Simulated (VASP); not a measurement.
MgSc2C2: single point with PBE

The system is MgSc2C2.

```
CELL_PARAMETERS angstrom
4.60514 0.00000 0.00000
0.00000 4.60514 0.00000
0.00000 0.00000 4.37605
ATOMIC_POSITIONS crystal
Mg 0.00000 0.00000 0.50000
Sc 0.00000 0.50000 0.00000
Sc 0.50000 0.00000 0.00000
C 0.00000 0.50000 0.50000
C 0.50000 0.00000 0.50000
```

The cell was built from a structure type or drawn by symmetry, and may not be a known phase.

```
Program                : VASP 6.6.1
Task                   : single point
Functional             : PBE
Potentials or basis    : VASP PAW PBE potentials, release 64 (Mg_sv, Sc_sv, C)
Cutoff                 : 600 eV
k mesh                 : 8 × 8 × 8
Occupations            : gaussian, width 0.1 eV
Spin                   : no spin polarisation
Dipole correction      : no
Further INCAR settings : ALGO = Normal; EDIFF = 1e-06; NBANDS = 28
```

```
Pressure               : 0.1 GPa
Band gap on the k mesh : zero (bands 20 and 21 overlap by 1.11 eV)
```

Stress tensor (GPa, compression positive):
```
-0.06  0.00  0.00
 0.00 -0.06  0.00
 0.00  0.00  0.40
```

Levels at points of the mesh, in eV from the Fermi level:
```
           k point  band 17  band 18  band 19  band 20  band 21  band 22  band 23  band 24
(0.00, 0.00, 0.00)    -1.94    -0.87    -0.67     0.37     0.85     1.23     1.23     1.46
(0.50, 0.00, 0.00)    -1.32    -0.38    -0.33    -0.13     0.77     1.61     1.92     2.01
(0.50, 0.50, 0.00)     0.10     0.10     0.14     0.14     0.37     0.83     1.20     2.06
(0.00, 0.00, 0.50)    -2.58    -1.90    -1.22    -0.39     0.22     0.22     0.48     3.40
(0.50, 0.00, 0.50)    -2.33    -1.93    -1.03    -0.88    -0.74    -0.01     1.34     1.48
(0.50, 0.50, 0.50)    -2.49    -2.49    -0.13    -0.05     0.25     0.25     0.90     1.49
```

Run time: 3.5 min on 1 thread of AMD EPYC 7R13 Processor (Zen 3) (shared host), peak memory 0.35 GiB.

Caveat: the cutoff is under 1.25 times the usual one of these potentials, so pressure, stress and relaxed cells hold a basis-set (Pulay) error.

A closer look at the VASP input:

A setting needs another look in the VASP run above. ENCUT = 600 eV leaves little margin over the default cutoff (ENMAX) of the Mg_sv potential. An incomplete basis shows most in the stress, where it acts as a false pressure (Pulay stress), and so also in a relaxed cell. The usual choice for stresses is about 1.3 times the largest ENMAX.

The run was repeated with this line in the INCAR, all else as before:

```
ENCUT = 650
```

|  | first run | second run |
| --- | --- | --- |
| pressure (GPa) | 0.09 | 0.01 |

Here the changes are small in absolute terms, which could only be known by checking.

Both runs used VASP 6.6.1, the later one in a build with local bug fixes that don't change this comparison. The second took 122 s on one core of an Intel Xeon 6975P-C, on a shared host.

Launch command:

```sh
cat potpaw_PBE.64/Mg_sv/POTCAR potpaw_PBE.64/Sc_sv/POTCAR potpaw_PBE.64/C/POTCAR > POTCAR
mpirun -np 1 vasp_std > vasp.out
```
